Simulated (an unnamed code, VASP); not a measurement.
# SiO2 in two plane-wave programs, part 2 of 3

Wanted: the spread between two codes on one cell, functional and k mesh. The cell is taken from a series of runs on this material, whose earlier steps may have relaxed, scaled, displaced or heated it; both programs get it as it stands.

VASP 6.6.1 and the unnamed code.

So far: The starting structure; the unnamed code: zone-centre phonons, PBEsol, pair 1.

## Step 3: VASP: zone-centre phonons, PBEsol, pair 1

Level of this step: PBEsol; plane waves and PAW (Si, O) (VASP).

The same cell, functional and mesh now go to VASP, with its own data sets.

Lines of VASP's logs that name or quote its potential files are left out.

File INCAR:

```
SYSTEM = SiO2
PREC = Accurate
ENCUT = 600
EDIFF = 1E-08
NELM = 120
ISMEAR = 0
SIGMA = 0.01
LREAL = .FALSE.
ALGO = Normal
GGA = PS
NBANDS = 14
LORBIT = 11
LWAVE = .FALSE.
LCHARG = .FALSE.
ISIF = 2
LDIPOL = .TRUE.
IDIPOL = 3
DIPOL = 0.5 0.5 0.353
LVHAR = .TRUE.
IBRION = 8
LASPH = .TRUE.
GGA_COMPAT = .FALSE.
EFERMI = MIDGAP
NELMDL = -8
KPAR = 2
```

File POSCAR:

```
SiO2
1.0
    2.7051046317      0.0000000000      0.0000000000
   -1.3525523158      2.3194943871      0.0000000000
    0.0000000000      0.0000000000     28.3080000000
Si O
1 2
Direct
    0.0000000000      0.0000000000      0.3532570298
    0.3329417397      0.6658834794      0.3853556296
    0.6670582603      0.3341165206      0.3211584300
```

File KPOINTS:

```
Automatic mesh
0
Gamma
12 12 1
0 0 0
```

The projector-augmented-wave data sets are Si and O (PBE family, release 64).

On the command line:

```
$ mpirun -np 2 vasp_std
```

Numbers of over 12 decimals in the logs are rounded to 6 here.

The program printed:

```text
[banner, memory and clock lines left out]
running    2 mpi-ranks, on    1 nodes
 distrk:  each k-point on    1 cores,    2 groups
 distr:  one band on    1 cores,    1 groups

 POSCAR found type information on POSCAR SiO
 POSCAR found :  2 types and       3 ions
|                                                                             |
|               ----> ADVICE to this user running VASP <----                  |
|                                                                             |
|     You enforced a specific xc type in the INCAR file but a different       |
|     [... a line on the potential file left out ...]
|     I HOPE YOU KNOW WHAT YOU ARE DOING!                                     |
|                                                                             |

 LDA part: xc-table for (Slater+PW92), standard interpolation
 POSCAR, INCAR and KPOINTS ok, starting setup
 FFT: planning ... GRIDC
 FFT: planning ... GRID_SOFT
 FFT: planning ... GRID
 WAVECAR not read
 entering main loop
       N       E                     dE             d eps       ncg     rms          rms(c)
DAV:   1     0.174032868159E+03    0.17403E+03   -0.63355E+03  1228   0.940E+02
DAV:   2    -0.661542826550E+01   -0.18065E+03   -0.15704E+03  2096   0.207E+02
DAV:   3    -0.256102073473E+02   -0.18995E+02   -0.18866E+02  1636   0.929E+01
DAV:   4    -0.259463607652E+02   -0.33615E+00   -0.33549E+00  1594   0.142E+01
DAV:   5    -0.259521914440E+02   -0.58307E-02   -0.58293E-02  1588   0.178E+00
DAV:   6    -0.259523441947E+02   -0.15275E-03   -0.15274E-03  1642   0.284E-01
DAV:   7    -0.259523492747E+02   -0.50800E-05   -0.50800E-05  1630   0.467E-02
DAV:   8    -0.259523494687E+02   -0.19396E-06   -0.19394E-06  1660   0.871E-03    0.115E+01
DAV:   9    -0.240026544808E+02    0.19497E+01   -0.57786E+00  1600   0.196E+01    0.550E+00
DAV:  10    -0.239936937402E+02    0.89607E-02   -0.40917E-01  1636   0.424E+00    0.202E+00
DAV:  11    -0.239829872541E+02    0.10706E-01   -0.19607E-02  1648   0.137E+00    0.727E-01
DAV:  12    -0.239802203791E+02    0.27669E-02   -0.57394E-03  1666   0.682E-01    0.152E-01
DAV:  13    -0.239800280384E+02    0.19234E-03   -0.84713E-04  1690   0.214E-01    0.605E-02
DAV:  14    -0.239799495474E+02    0.78491E-04   -0.31243E-04  1624   0.144E-01    0.253E-02
[...]
DAV:  20    -0.239806664130E+02   -0.22464E-04   -0.72551E-07  1558   0.403E-03    0.635E-04
DAV:  21    -0.239806826811E+02   -0.16268E-04   -0.56515E-07  1552   0.300E-03    0.398E-04
DAV:  22    -0.239806882692E+02   -0.55881E-05   -0.78047E-08  1564   0.140E-03    0.212E-04
DAV:  23    -0.239806911435E+02   -0.28743E-05   -0.47989E-08  1448   0.777E-04    0.157E-04
DAV:  24    -0.239806919524E+02   -0.80896E-06   -0.52731E-09  1280   0.421E-04    0.639E-05
DAV:  25    -0.239806921085E+02   -0.15604E-06   -0.84199E-10  1226   0.162E-04    0.376E-05
DAV:  26    -0.239806921715E+02   -0.63012E-07   -0.39176E-10  1148   0.121E-04    0.156E-05
DAV:  27    -0.239806921811E+02   -0.95719E-08   -0.65579E-11  1268   0.605E-05
   1 F= -.23980692E+02 E0= -.23980692E+02  d E =0.000000E+00
 Linear response reoptimize wavefunctions to high precision
DAV:   1    -0.239806921864E+02   -0.53232E-08    0.13848E-11  1046   0.326E-05
DAV:   2    -0.239806921864E+02   -0.12733E-10    0.41489E-11  1322   0.116E-05
 Linear response DOF=           6
 Linear response progress:
  Degree of freedom:   1/  6
       N       E                     dE             d eps       ncg     rms          rms(c)
RMM:   1    -0.157894763793E-01   -0.15789E-01    0.17539E-02  3039   0.124E+00
RMM:   2    -0.136433501329E-01    0.21461E-02   -0.11704E-03  2176   0.256E-01    0.151E-01
RMM:   3    -0.136004702385E-01    0.42880E-04   -0.76646E-05  2084   0.612E-02    0.888E-02
RMM:   4    -0.136599514659E-01   -0.59481E-04   -0.87687E-05  2222   0.650E-02    0.531E-03
RMM:   5    -0.136365334630E-01    0.23418E-04   -0.22665E-06  2298   0.111E-02    0.118E-03
RMM:   6    -0.136337441496E-01    0.27893E-05   -0.63850E-08  2375   0.184E-03    0.568E-04
RMM:   7    -0.136317633061E-01    0.19808E-05   -0.97410E-09  2363   0.833E-04    0.849E-05
RMM:   8    -0.136316825200E-01    0.80786E-07   -0.22287E-10  2405   0.149E-04    0.348E-05
RMM:   9    -0.136318841511E-01   -0.20163E-06   -0.24117E-10  2407   0.683E-05    0.425E-06
RMM:  10    -0.136318754293E-01    0.87217E-08    0.10084E-10  2454   0.191E-05    0.188E-06
 first order change of Fermi-energy   0.38558E-04
 force on displaced ion       1 direction 1 : -16.964   0.000   0.000
 Linear response progress:
  Degree of freedom:   2/  6
       N       E                     dE             d eps       ncg     rms          rms(c)
RMM:   1    -0.154803336369E-01   -0.15480E-01    0.20455E-02  3052   0.124E+00
RMM:   2    -0.136329972275E-01    0.18473E-02   -0.11718E-03  2187   0.256E-01    0.155E-01
RMM:   3    -0.135842518335E-01    0.48745E-04   -0.83611E-05  2128   0.630E-02    0.916E-02
RMM:   4    -0.136438930332E-01   -0.59641E-04   -0.92018E-05  2260   0.669E-02    0.550E-03
RMM:   5    -0.136289670126E-01    0.14926E-04   -0.14231E-06  2369   0.907E-03    0.246E-03
RMM:   6    -0.136180436250E-01    0.10923E-04   -0.37155E-07  2353   0.445E-03    0.601E-04
RMM:   7    -0.136168430727E-01    0.12006E-05   -0.14803E-08  2428   0.978E-04    0.223E-04
[...]
RMM:   7    -0.383177189076E-01   -0.62365E-04   -0.23899E-05  2456   0.306E-02    0.475E-03
RMM:   8    -0.384171282990E-01   -0.99409E-04   -0.20109E-05  2374   0.191E-02    0.247E-03
RMM:   9    -0.384765212584E-01   -0.59393E-04   -0.16247E-05  2506   0.158E-02    0.173E-03
RMM:  10    -0.384833455314E-01   -0.68243E-05   -0.12389E-06  2489   0.595E-03    0.749E-04
RMM:  11    -0.384853161242E-01   -0.19706E-05   -0.84567E-07  2492   0.343E-03    0.261E-04
RMM:  12    -0.384842634165E-01    0.10527E-05   -0.65920E-08  2510   0.108E-03    0.197E-04
RMM:  13    -0.384800670895E-01    0.41963E-05    0.15178E-08  2512   0.960E-04    0.928E-05
RMM:  14    -0.384759716475E-01    0.40954E-05    0.45949E-07  2507   0.496E-04    0.739E-05
RMM:  15    -0.384726743613E-01    0.32973E-05    0.28362E-07  2504   0.332E-04    0.331E-05
RMM:  16    -0.384714828820E-01    0.11915E-05    0.32875E-07  2474   0.191E-04    0.288E-05
RMM:  17    -0.384707884097E-01    0.69447E-06   -0.24682E-07  2485   0.120E-04    0.449E-06
RMM:  18    -0.384706059763E-01    0.18243E-06    0.53289E-08  2476   0.628E-05    0.916E-06
RMM:  19    -0.384705493044E-01    0.56672E-07    0.77759E-08  2474   0.343E-05    0.834E-07
RMM:  20    -0.384705410462E-01    0.82582E-08   -0.79581E-08  2391   0.162E-05    0.104E-06
 first order change of Fermi-energy   0.94602E-01
 force on displaced ion       1 direction 3 :  -0.000  -0.731 -40.574
 Linear response progress:
  Degree of freedom:   4/  6
       N       E                     dE             d eps       ncg     rms          rms(c)
RMM:   1    -0.353323064140E+00   -0.35332E+00    0.33313E-01  4335   0.441E+00
RMM:   2    -0.347436675577E+00    0.58864E-02   -0.11335E-02  3670   0.706E-01    0.205E-01
RMM:   3    -0.348840118678E+00   -0.14034E-02   -0.72858E-04  3103   0.200E-01    0.113E-01
RMM:   4    -0.351014912234E+00   -0.21748E-02   -0.64847E-04  3265   0.183E-01    0.203E-02
RMM:   5    -0.350901302282E+00    0.11361E-03   -0.32551E-05  3843   0.397E-02    0.259E-03
RMM:   6    -0.350891691560E+00    0.96107E-05   -0.80835E-07  4212   0.712E-03    0.111E-03
RMM:   7    -0.350893196069E+00   -0.15045E-05   -0.34286E-08  4241   0.154E-03    0.140E-04
RMM:   8    -0.350895781702E+00   -0.25856E-05    0.97623E-09  4253   0.359E-04    0.746E-05
RMM:   9    -0.350895300344E+00    0.48136E-06    0.16079E-08  4234   0.144E-04    0.308E-05
RMM:  10    -0.350895990222E+00   -0.68988E-06    0.15185E-08  4126   0.810E-05    0.327E-06
RMM:  11    -0.350896024657E+00   -0.34436E-07    0.35257E-08  4318   0.465E-05    0.151E-06
RMM:  12    -0.350896039832E+00   -0.15174E-07    0.65632E-08  4179   0.414E-05    0.322E-07
RMM:  13    -0.350896041149E+00   -0.13174E-08    0.36375E-08  4028   0.408E-05    0.108E-07
 first order change of Fermi-energy   0.98214E-05
 force on displaced ion       2 direction 1 : -12.846   0.001  -0.003
 Linear response progress:
  Degree of freedom:   5/  6
       N       E                     dE             d eps       ncg     rms          rms(c)
RMM:   1    -0.353438117742E+00   -0.35344E+00    0.33031E-01  2518   0.441E+00
RMM:   2    -0.347231860710E+00    0.62063E-02   -0.11775E-02  2160   0.717E-01    0.205E-01
RMM:   3    -0.348649750209E+00   -0.14179E-02   -0.73709E-04  1841   0.201E-01    0.113E-01
RMM:   4    -0.350835869802E+00   -0.21861E-02   -0.64271E-04  1899   0.182E-01    0.204E-02
RMM:   5    -0.350732973938E+00    0.10290E-03   -0.30667E-05  2281   0.388E-02    0.293E-03
RMM:   6    -0.350715751880E+00    0.17222E-04   -0.76259E-07  2450   0.706E-03    0.117E-03
RMM:   7    -0.350718950530E+00   -0.31986E-05   -0.40796E-08  2473   0.152E-03    0.146E-04
RMM:   8    -0.350720564599E+00   -0.16141E-05    0.94278E-10  2508   0.301E-04    0.754E-05
RMM:   9    -0.350720420205E+00    0.14439E-06    0.37779E-10  2470   0.110E-04    0.193E-05
RMM:  10    -0.350720977978E+00   -0.55777E-06   -0.15362E-10  2383   0.656E-05    0.434E-06
RMM:  11    -0.350720974670E+00    0.33079E-08   -0.58049E-10  2450   0.461E-05    0.242E-06
 first order change of Fermi-energy  -0.15944E+00
 force on displaced ion       2 direction 2 :  -0.000 -13.464  -0.299
 Linear response progress:
  Degree of freedom:   6/  6
       N       E                     dE             d eps       ncg     rms          rms(c)
RMM:   1    -0.438338137156E+00   -0.43834E+00    0.18792E-01  3186   0.458E+00
RMM:   2    -0.399935182140E+00    0.38403E-01   -0.19659E-02  2345   0.106E+00    0.271E-01
RMM:   3    -0.400329100628E+00   -0.39392E-03   -0.39471E-03  2298   0.401E-01    0.117E-01
[... 15 lines left out ...]
RMM:  19    -0.401455439615E+00   -0.12189E-06    0.29322E-07  2455   0.580E-05    0.108E-06
RMM:  20    -0.401455499039E+00   -0.59423E-07    0.35614E-07  2426   0.474E-05    0.107E-06
RMM:  21    -0.401455557454E+00   -0.58416E-07    0.34415E-07  2416   0.456E-05    0.377E-07
RMM:  22    -0.401455588106E+00   -0.30652E-07    0.34627E-07  2406   0.438E-05    0.195E-07
RMM:  23    -0.401455606209E+00   -0.18103E-07    0.33672E-07  2410   0.433E-05    0.910E-08
 first order change of Fermi-energy  -0.28657E+01
 force on displaced ion       2 direction 3 :  -0.000  -0.317 -31.660
 Linear response finished
```

From OUTCAR (step 3):

```text
ion  position               nearest neighbor table
   1  0.000  0.000  0.353-   2 1.79   3 1.79   3 1.80   2 1.80   3 1.80   2 1.80
   2  0.333  0.666  0.385-   1 1.79   1 1.80   1 1.80
   3  0.667  0.334  0.321-   1 1.79   1 1.80   1 1.80

  LATTYP: Found a base centered orthorhombic cell.
 ALAT       =     2.7051046317
 B/A-ratio  =     1.7149017897
 C/A-ratio  =    10.4646599131

 Subroutine GETGRP returns: Found  4 space group operations
 (whereof  2 operations were pure point group operations)

The static configuration has the point symmetry C_1h.
 The point group associated with its full space group is C_2h.

 Found     43 irreducible k-points:

   k-points           NKPTS =     43   k-points in BZ     NKDIM =     43   number of bands    NBANDS=     14

   dimension x,y,z NGX =    24 NGY =   24 NGZ =  240
   dimension x,y,z NGXF=    48 NGYF=   48 NGZF=  480

   ENCUT  =  600.0 eV  44.10 Ry    6.64 a.u.   5.40  5.36 56.54*2*pi/ulx,y,z

   NELECT =      16.0000    total number of electrons

 k-points in reciprocal lattice and weights: Automatic mesh
   0.00000000  0.00000000  0.00000000       0.007
   0.08333333  0.00000000  0.00000000       0.028
   0.16666667  0.00000000  0.00000000       0.028
   0.25000000  0.00000000  0.00000000       0.028
   0.33333333 -0.00000000  0.00000000       0.028
   0.41666667  0.00000000  0.00000000       0.028
   0.50000000  0.00000000  0.00000000       0.014
   0.00000000  0.08333333  0.00000000       0.014
   0.08333333  0.08333333  0.00000000       0.028
[...]
0.16666667  0.41666667  0.00000000       0.014
   0.00000000  0.50000000  0.00000000       0.007

 dipolmoment           0.000000      0.000000      0.000000 electrons x Angstroem

 average (electrostatic) potential at core
       1 -94.7554       2 -80.4205       3 -80.4205

  Total       -0.6843776      0.0069058     -0.0275206      0.0000000      0.0055452      0.0000000
  in kB       -6.1733340      0.0622931     -0.2482461      0.0000000      0.0500194      0.0000000
  external PRESSURE =      -2.1197623 kB  Pullay stress =       0.0000000 kB

  energy-cutoff  :      600.00
  volume of cell :      177.62
      direct lattice vectors                 reciprocal lattice vectors
     2.705104632  0.000000000  0.000000000     0.369671468  0.215564221  0.000000000
    -1.352552316  2.319494387  0.000000000     0.000000000  0.431128441  0.000000000
     0.000000000  0.000000000 28.308000000     0.000000000  0.000000000  0.035325703

 POSITION                                       TOTAL-FORCE (eV/Angst)
 -----------------------------------------------------------------------------------
      0.00000      0.00000     10.00000         0.000000     -0.000000      0.000000
      0.00000      1.54451     10.90865         0.000000      0.003031      0.034121
      1.35255      0.77498      9.09135        -0.000000     -0.003031     -0.034121
 -----------------------------------------------------------------------------------
    total drift:                                0.000000      0.000001      0.000035

 Eigenvectors and eigenvalues of the dynamical matrix
 ----------------------------------------------------

   1 f  =   30.271842 THz   190.203591 2PiTHz 1009.759946 cm-1   125.194221 meV
             X         Y         Z           dx          dy          dz
      0.000000  0.000000 10.000000    -0.000000   -0.014394   -0.629815
      0.000000  1.544513 10.908647     0.000000    0.009552    0.549064
      1.352552  0.774981  9.091353     0.000000    0.009552    0.549064

   2 f  =   20.531276 THz   129.001813 2PiTHz  684.849656 cm-1    84.910497 meV
             X         Y         Z           dx          dy          dz
      0.000000  0.000000 10.000000     0.000000   -0.000000   -0.000000
      0.000000  1.544513 10.908647     0.000000    0.016789    0.706907
      1.352552  0.774981  9.091353    -0.000000   -0.016789   -0.706907

   3 f  =   17.308388 THz   108.751810 2PiTHz  577.345684 cm-1    71.581710 meV
             X         Y         Z           dx          dy          dz
      0.000000  0.000000 10.000000     0.000000    0.729665   -0.008823
      0.000000  1.544513 10.908647    -0.000000   -0.483310    0.012911
      1.352552  0.774981  9.091353    -0.000000   -0.483310    0.012911

   4 f  =   16.646727 THz   104.594473 2PiTHz  555.275055 cm-1    68.845301 meV
             X         Y         Z           dx          dy          dz
      0.000000  0.000000 10.000000    -0.729866    0.000000   -0.000000
      0.000000  1.544513 10.908647     0.483371   -0.000000    0.000000
      1.352552  0.774981  9.091353     0.483371   -0.000000    0.000000

   5 f  =   16.465735 THz   103.457267 2PiTHz  549.237814 cm-1    68.096779 meV
             X         Y         Z           dx          dy          dz
      0.000000  0.000000 10.000000     0.000000    0.000000   -0.000000
      0.000000  1.544513 10.908647     0.000000    0.706907   -0.016789
      1.352552  0.774981  9.091353    -0.000000   -0.706907    0.016789

   6 f  =   16.215445 THz   101.884644 2PiTHz  540.889017 cm-1    67.061661 meV
             X         Y         Z           dx          dy          dz
      0.000000  0.000000 10.000000    -0.000000   -0.000000   -0.000000
      0.000000  1.544513 10.908647    -0.707107    0.000000   -0.000000
      1.352552  0.774981  9.091353     0.707107   -0.000000    0.000000

   7 f/i=    0.000880 THz     0.005527 2PiTHz    0.029342 cm-1     0.003638 meV
             X         Y         Z           dx          dy          dz
      0.000000  0.000000 10.000000    -0.000000   -0.683645    0.000090
      0.000000  1.544513 10.908647    -0.000000   -0.516057    0.000068
      1.352552  0.774981  9.091353    -0.000000   -0.516057    0.000068

   8 f/i=    0.002093 THz     0.013149 2PiTHz    0.069808 cm-1     0.008655 meV
             X         Y         Z           dx          dy          dz
      0.000000  0.000000 10.000000     0.683590   -0.000000    0.000000
      0.000000  1.544513 10.908647     0.516093   -0.000000    0.000000
      1.352552  0.774981  9.091353     0.516093   -0.000000    0.000000

   9 f/i=    4.160035 THz    26.138274 2PiTHz  138.763847 cm-1    17.204517 meV
             X         Y         Z           dx          dy          dz
      0.000000  0.000000 10.000000     0.000000    0.003303   -0.776695
      0.000000  1.544513 10.908647    -0.000000   -0.002315   -0.445378
      1.352552  0.774981  9.091353    -0.000000   -0.002315   -0.445378

 ELASTIC MODULI CONTR FROM IONIC RELAXATION (kBar)
 Direction    XX          YY          ZZ          XY          YZ          ZX
 --------------------------------------------------------------------------------
 XX         -84.6750    -68.8958   -175.3429     -0.0000    -52.1808     -0.0000
 YY         -68.8958    -84.1603   -179.4933     -0.0000     37.4899      0.0000
 ZZ        -175.3429   -179.4933   -411.3509     -0.0000     -3.2951     -0.0000
 XY          -0.0000     -0.0000     -0.0000     -8.4830      0.0000    -46.8350
 YZ         -52.1808     37.4899     -3.2951      0.0000   -259.5841     -0.0000
 ZX          -0.0000      0.0000     -0.0000    -46.8350     -0.0000   -258.5766
 --------------------------------------------------------------------------------

 vacuum level on the upper side and lower side of the slab         2.063         2.063
```

The gap is read on the k-mesh alone, so it is an upper bound where the band edges lie off the mesh. Energies printed during the response cycles are not total energies of the cell. The PAW data sets were made with PBE, which is usual practice but a small mismatch for other functionals.

## Step 4: Side by side

Known differences besides the potentials themselves: fixed occupations in the unnamed code, narrow Gaussian smearing in VASP; the unnamed code cuts the interaction across the vacuum, VASP repeats the sheet with a dipole correction (LDIPOL); the cutoff is 420 eV in the unnamed code and 600 eV in VASP; the unnamed code makes its cores anew for this functional, VASP keeps those of its PBE data sets. Total energies have different zeros and are not compared.

Compared:

```
                              quantity  unnamed   VASP  difference
frequency 1 of the sorted lists (cm⁻¹)     0.0  -138.8      +138.8
```

That frequency is where the two lists differ most. Here are all the zone-centre modes by rising frequency (cm⁻¹; imaginary ones negative). Three are rigid translations and should lie at zero:

```
program                                                         modes
 unnamed      0.0, 0.0, 0.0, 536.6, 545.1, 546.7, 568.4, 683.3, 939.4
   VASP  -138.8, -0.1, 0.0, 540.9, 549.2, 555.3, 577.3, 684.8, 1009.8
```

Not compared: the zone-centre modes one by one (VASP has an acoustic mode far from zero). Where the cell holds vacuum, a pressure given here is an average over it and none of the material.

## A fault in the set-up: the dipole correction in a response run

The input of VASP's phonon run in step 3 combines linear response (IBRION = 8) with the dipole correction (LDIPOL). VASP doesn't warn of that, but in this version the combination can spoil the modes that move atoms along the normal. The modes show it: a free slab can be moved in any direction at no cost, so three of them must be zero, yet only two lie within 10 cm⁻¹ of zero.

The rerun leaves the dipole correction out. Changes to INCAR:

```diff
-LDIPOL = .TRUE.
-IDIPOL = 3
-DIPOL = 0.5 0.5 0.353
-LVHAR = .TRUE.
-KPAR = 2
+KPAR = 4
```

KPAR shares the k points among the ranks. Before and after:

| run | LDIPOL |
| --- | --- |
| first run | on |
| rerun | off |
| finite displacements | on |

The modes in cm⁻¹, with imaginary ones negative and each column sorted, so that a row need not be the same vibration throughout:

| no. | first run | rerun | finite displacements | unnamed code, unchanged |
| --- | --- | --- | --- | --- |
| 1 | -138.8 | -0.2 | -0.2 | 0.0 |
| 2 | -0.1 | -0.1 | -0.1 | 0.0 |
| 3 | 0.0 | 0.0 | 0.0 | 0.0 |
| 4 | 540.9 | 540.9 | 540.3 | 536.6 |
| 5 | 549.2 | 549.2 | 549.3 | 545.1 |
| 6 | 555.3 | 555.3 | 555.4 | 546.7 |
| 7 | 577.3 | 577.3 | 577.4 | 568.4 |
| 8 | 684.8 | 682.3 | 682.1 | 683.3 |
| 9 | 1009.8 | 929.9 | 936.3 | 939.4 |

Finite displacements (IBRION = 6) are an independent check, and do work with the dipole correction. Row by row, the rerun and that check differ by at most 6.5 cm⁻¹. Differences are taken before rounding. The first run was on 2 MPI ranks of Intel Xeon Platinum 8259CL at 2.50GHz (Skylake/Cascade Lake), shared host. The new runs used another build of VASP 6.6.1, on 4 MPI ranks of AMD EPYC (Zen 4) in a virtual machine, shared host.

Row by row, the first run and the rerun differ most at no. 1 (-138.8 against -0.2 cm⁻¹) and no. 9 (1009.8 against 929.9 cm⁻¹). Row by row, the rerun and the unnamed code differ by at most 9.6 cm⁻¹. These values supersede the first ones. Other numbers and conclusions above still rest on the first settings, and may be off too.

(Part 2 of 3 ends here.)

[Lines on the potential files, build, host, timing and source positions are cut from VASP's logs without a mark.]

[Logs are printed without paths, hosts, clocks, repeated set-up lines and the standing remarks that a program may print on its own settings, such as how far it seeks lower states.]

[Hosts, paths, dates, database ids (printed as entryN), source tags and the programs' standing remarks are cut or masked in the printed files.]

[VASP runs that did not converge can be left out without a line of their own.]
